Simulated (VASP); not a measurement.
Computed results, one entry a study.

### Honeycomb SnS bilayer, AA': relaxation and electronic structure

The cell holds 4 atoms: 2 S and 2 Sn. Its edges and angles: a = 3.622 Å, b = 3.622 Å, c = 23.920 Å, α = 90.0°, β = 90.0°, γ = 120.0°. Vacuum lies along c.

```
method                                           : PBEsol with D3(BJ); plane waves and PAW (S, Sn) (and 1 further level or step)
program                                          : VASP 6.6.1
settings of one run                              : PAW datasets (S, Sn), PAW release PBE 64, 12×12×1 k-mesh, ENCUT 400 eV, ISMEAR -1, SIGMA 0.05 eV
notes                                            : Values taken over the cell’s volume include its vacuum. Semilocal band edges put the ionisation potential too low and the gap too small.
ionisation potential of the clean slab           : 4.76 eV
polarisability per area of the slab or monolayer : 0.667 Å
```

The ionisation potential is 4.76 eV at the upper face and 6.44 eV at the lower. The atom that ends on top (Sn) moved outwards by 0.34 Å, counted from the mean of all atoms.

Wall times in the study that this comes from, which may hold more runs than are used here (VASP, PBEsol+D3(BJ), SnS, 4 atoms, k-mesh 12×12×1), all on 2 MPI ranks of Intel Xeon Platinum 8488C (Sapphire Rapids), shared host:

| run | cutoff | runs | wall time |
| --- | --- | --- | --- |
| cell relaxation | 400 eV | 1 | 32 s |
| SCF and DOS | 340 eV | 1 | 37 s |
| SCF | 340 eV | 2 | 22 to 24 s each |

Unfinished runs aren't counted, among them the first leg of a relaxation that had to be continued: 6.5 min for SnS.

[Lines on the potential files, build, host, timing and source positions are cut from VASP's logs without a mark.]

[Logs are printed without paths, hosts, clocks, repeated set-up lines and the standing remarks that a program may print on its own settings, such as how far it seeks lower states.]

[Hosts, paths, dates, database ids (printed as entryN), source tags and the programs' standing remarks are cut or masked in the printed files.]

[Runs that stopped without an error message from VASP are left out.]

[In band tables of VASP the shares of atoms and orbitals are scaled to a sum of 1 inside the atoms' spheres.]
